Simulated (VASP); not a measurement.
# Tm: magnetic orders, part 3 of 3

Aim: compare collinear orders of Tm. The start is a cell from a database of measured crystal structures.

VASP 6.6.1, plane waves and PAW; the level of theory is named at each step.

So far, largest spin moment in the PAW sphere (μB): step 2 (magnetic order, start order fm, signs ++++, PBE, from parallel moments) 1.23; step 3 (magnetic order, start order AFM 1, signs ++--, PBE, from moments of both signs) 1.30; step 4 (magnetic order, start order AFM 2, signs +-+-, PBE, from moments of both signs) 1.30; step 5 (magnetic order, start order AFM 3, signs +--+, PBE, from moments of both signs) 1.31.

## 7. No spin polarisation

This step: PBE, no spin polarisation; plane waves and PAW (Tm) (VASP 6.6.1).

A run without spin shows what magnetism as such gains.

Input file INCAR:

```
SYSTEM = Tm
PREC = Accurate
ENCUT = 420
EDIFF = 1E-06
NELM = 150
ISMEAR = 1
SIGMA = 0.1
LREAL = .FALSE.
ALGO = Normal
GGA = PE
NBANDS = 57
LASPH = .TRUE.
LORBIT = 11
LWAVE = .FALSE.
LCHARG = .FALSE.
AMIX = 0.2
BMIX = 1E-04
AMIX_MAG = 0.8
BMIX_MAG = 1E-04
```

Input file POSCAR:

```
Tm
1.0
    7.0750000000      0.0000000000      0.0000000000
   -1.7687500000      3.0635648659      0.0000000000
    0.0000000000      0.0000000000      5.5546000000
Tm
4
Direct
    0.3333333334      0.3333333333      0.7500000000
    0.8333333334      0.3333333333      0.7500000000
    0.1666666666      0.6666666667      0.2500000000
    0.6666666667      0.6666666667      0.2500000000
```

Input file KPOINTS:

```
Automatic mesh
0
Gamma
6 6 3
0 0 0
```

Potentials, in the order of the species: Tm (PBE family, release 64).

Started as:

```sh
> mpirun -np 1 vasp_std
```

Log:

```text
[... set-up lines as in an earlier step ...]
 entering main loop
       N       E                     dE             d eps       ncg     rms          rms(c)
DAV:   1     0.102543138965E+04    0.10254E+04   -0.20774E+04  5304   0.791E+03
DAV:   2     0.281404704192E+03   -0.74403E+03   -0.67953E+03  5756   0.146E+03
DAV:   3     0.461147926577E+02   -0.23529E+03   -0.22909E+03  4520   0.355E+02
DAV:   4    -0.715679540226E+00   -0.46830E+02   -0.45642E+02  6192   0.150E+02
[...]
DAV:   8    -0.328663320207E+02    0.56343E+01   -0.13548E+01  6432   0.399E+01    0.428E+01
DAV:   9    -0.194517212493E+02    0.13415E+02   -0.14728E+02  4800   0.113E+02    0.744E+01
DAV:  10    -0.178290800347E+02    0.16226E+01   -0.14477E+01  7184   0.569E+01    0.554E+01
[... 130 further cycles ...]
DAV: 141    -0.152922463349E+02    0.40559E+00   -0.10166E+00  5522   0.364E+01    0.339E+00
DAV: 142    -0.156157990355E+02   -0.32355E+00   -0.91236E+00  5147   0.427E+01    0.361E+00
DAV: 143    -0.153284475966E+02    0.28735E+00   -0.14226E+00  4955   0.363E+01    0.355E+00
DAV: 144    -0.155834670471E+02   -0.25502E+00   -0.83530E+00  4866   0.404E+01    0.356E+00
[...]
DAV: 148    -0.155475191594E+02   -0.29977E+00   -0.86069E+00  5041   0.386E+01    0.347E+00
DAV: 149    -0.152058710267E+02    0.34165E+00   -0.63561E-01  4871   0.301E+01    0.376E+00
DAV: 150    -0.155306357943E+02   -0.32476E+00   -0.85084E+00  5104   0.381E+01
 [... a notice as in an earlier step ...]

   1 F= -.15530636E+02 E0= -.15516351E+02  d E =-.428535E-01
```

The job ended after 14 min (1 MPI rank of Intel Xeon 6975P-C (Granite Rapids), shared host; peak memory 0.27 GiB).

OUTCAR, selected parts (step 7):

```text
 k-point     1 :       0.0000    0.0000    0.0000
  band No.  band energies     occupation
    ...
     45       2.1247      1.53921
     46       2.1316      1.44059
     47       2.1442      1.24229
     48       2.1741      0.74283
     49       2.1800      0.64731
     50       2.6533     -0.00000
     51       3.6395     -0.00000
     52       4.5506      0.00000
     53       4.7912      0.00000
     54       5.1387      0.00000
    ...

  Total       -1.7386953      4.4075810    -37.5489617     -5.3228314      0.0000000      0.0000000
  in kB      -23.1381024     58.6549373   -499.6917741    -70.8348503      0.0000000      0.0000000
  external PRESSURE =    -154.7249797 kB  Pullay stress =       0.0000000 kB

 POSITION                                       TOTAL-FORCE (eV/Angst)
 -----------------------------------------------------------------------------------
      1.76875      1.02119      4.16595         0.020186      0.011654     -0.000000
      5.30625      1.02119      4.16595         0.020186      0.011654     -0.000000
     -0.00000      2.04238      1.38865        -0.020186     -0.011654      0.000000
      3.53750      2.04238      1.38865        -0.020186     -0.011654      0.000000
 -----------------------------------------------------------------------------------
    total drift:                                0.000001      0.000002     -0.000001

  FREE ENERGIE OF THE ION-ELECTRON SYSTEM (eV)
  ---------------------------------------------------
  free  energy   TOTEN  =       -15.5306357943 eV

  energy  without entropy=      -15.4877823082  energy(sigma->0) =      -15.51635130

[... 8 parts as in an earlier step ...]

[... 11 further parts left out ...]
[key lines of the parts left out:]
E-fermi :   2.1587
```

The electronic loop did not meet EDIFF within NELM cycles, so this run is left out of the comparison.

## 8. Summary

This step: collinear magnetic orders, PBE; plane waves and PAW (VASP 6.6.1).

This step runs nothing: it gathers the runs above.

This step gave:

* mean moment in the lowest run: 1.231 μB
* constant fitted for the nearest pairs: 0.5728 meV

Orders, by row:

| order | signs | energy above the lowest (meV/magnetic atom) | total moment (μB) | mean moment on carriers (μB) | gap on the mesh (eV) | signs at the end, of the atoms given a moment |
| --- | --- | --- | --- | --- | --- | --- |
| fm | ++++ | 0 | 4.438 | 1.231 | 0 | ++++ |
| afm 1 | ++-- | 6.14 | 0 | 1.305 | 0 | ++-- |
| afm 2 | +-+- | 6.83 | 0 | 1.298 | 0 | +-+- |
| afm 3 | +--+ | 5.27 | 0 | 1.308 | 0 | +--+ |

E = E0 - sum over pairs, each once, of J e_i.e_j with unit vectors; J > 0 favours parallel moments; fitted to the orders that kept their signs. Exchange, by row:

| pair | distance, in the start or the relaxed cell (Å) | J (meV) |
| --- | --- | --- |
| Tm-Tm | 3.45 | 0.573 |
| Tm-Tm | 3.54 | 0.744 |
| Tm-Tm | 4.94 | 0.451 |

## 9. Outcome

```
mean moment in the lowest run         : 1.23 μB
constant fitted for the nearest pairs : 0.573 meV
```

The 4f electrons of Tm run in the valence without U or exact exchange, which tends to pin them at the Fermi level with wrong fillings; moments, orders and energies that hang on them are not reliable. In 3 of the runs the charge density had not settled when EDIFF was met, so their numbers are doubtful. The lowest run started as fm and holds 1.23 μB on average over the atoms that were given a moment; the next state, from afm 3, lies 5.3 meV a magnetic atom higher. It ends with the signs ++++ and a net moment of 4.44 μB a cell: the moments given at the start all parallel. All states stand under about 2.6 GPa at this cell, which can move the order. The fit has as many unknowns as energies, so it is exact by construction; shells that turn over together are lumped into one constant, and others are left out. On this k mesh the moments and energy differences of a metal are not converged, and no denser mesh was tried, so the order found is tentative. The order ferri 4 ran without a converged result and may lie lower. No other collinear orders were tried, and their comparison leaves spin-orbit coupling out.

## Getting the failed run to converge

The single point in step 7 didn't reach self-consistency in the 150 steps that NELM allowed. Late in its longest cycle it stood at:

```text
DAV: 148    -0.155475191594E+02   -0.29977E+00   -0.86069E+00  5041   0.386E+01    0.347E+00
DAV: 149    -0.152058710267E+02    0.34165E+00   -0.63561E-01  4871   0.301E+01    0.376E+00
DAV: 150    -0.155306357943E+02   -0.32476E+00   -0.85084E+00  5104   0.381E+01
```

VASP says so:

```text
 -----------------------------------------------------------------------------
|                                                                             |
|           W    W    AA    RRRRR   N    N  II  N    N   GGGG   !!!           |
|           W    W   A  A   R    R  NN   N  II  NN   N  G    G  !!!           |
|           W    W  A    A  R    R  N N  N  II  N N  N  G       !!!           |
|           W WW W  AAAAAA  RRRRR   N  N N  II  N  N N  G  GGG   !            |
|           WW  WW  A    A  R   R   N   NN  II  N   NN  G    G                |
|           W    W  A    A  R    R  N    N  II  N    N   GGGG   !!!           |
|                                                                             |
|     The electronic self-consistency was not achieved in the given           |
|     number of steps (NELM). The forces and other quantities evaluated       |
|     might not be reliable so examine the results carefully. If you find     |
|     spurious results, we suggest increasing NELM, if you were close to      |
|     convergence or switching to a different ALGO or adjusting the           |
|     density mixing parameters otherwise.                                    |
|                                                                             |
 -----------------------------------------------------------------------------
```

The first run and the new tries:

| run | outcome | wall time |
| --- | --- | --- |
| first run | not converged after 150 cycles | 14 min |
| the same settings | not converged after 150 cycles | 7 min |
| more electronic steps | not converged after 400 cycles | 18 min |
| gentler mixing of the density and more electronic steps | not converged after 400 cycles | 18 min |
| direct minimisation of the orbitals in place of density mixing and more electronic steps | converged after 74 cycles | 3.7 min |

The first run was on 1 MPI rank of Intel Xeon 6975P-C (Granite Rapids), shared host. The new runs used another build of VASP 6.6.1, on 4 MPI ranks of AMD EPYC (Zen 3) in a virtual machine, shared host. The input that worked differs from the first in these lines:

```diff
-NELM = 150
+NELM = 400
-ALGO = Normal
+ALGO = All
+KPAR = 4
+ISEARCH = 1
```

KPAR shares the k points among the ranks. Started by `mpirun -np 4 vasp_std`, it ends with:

```text
SDA:  74    -0.146089429331E+02   -0.42229E-06    0.74270E-05  1824   0.149E-04   0.175E-04
 gam= 0.000 g(H,U,f)=  0.681E-05 0.725E-05 0.864E-06 ort(H,U,f) = 0.101E-04 0.655E-05 0.787E-06
 gam= 0.000 trial= 0.310  step=  0.1081 mean=  0.3096
 final diagonalization occupied
   1 F= -.14608943E+02 E0= -.14617585E+02  d E =0.259274E-01
```

Among its results: energy -14.6176 eV; no gap; pressure 2.05 GPa.

[Lines on the potential files, build, host, timing and source positions are cut from VASP's logs without a mark.]

[Logs are printed without paths, hosts, clocks, repeated set-up lines and the standing remarks that a program may print on its own settings, such as how far it seeks lower states.]

[Hosts, paths, dates, database ids (printed as entryN), source tags and the programs' standing remarks are cut or masked in the printed files.]

[In band tables of VASP the shares of atoms and orbitals are scaled to a sum of 1 inside the atoms' spheres.]

[Runs that stopped without an error message from VASP are left out.]
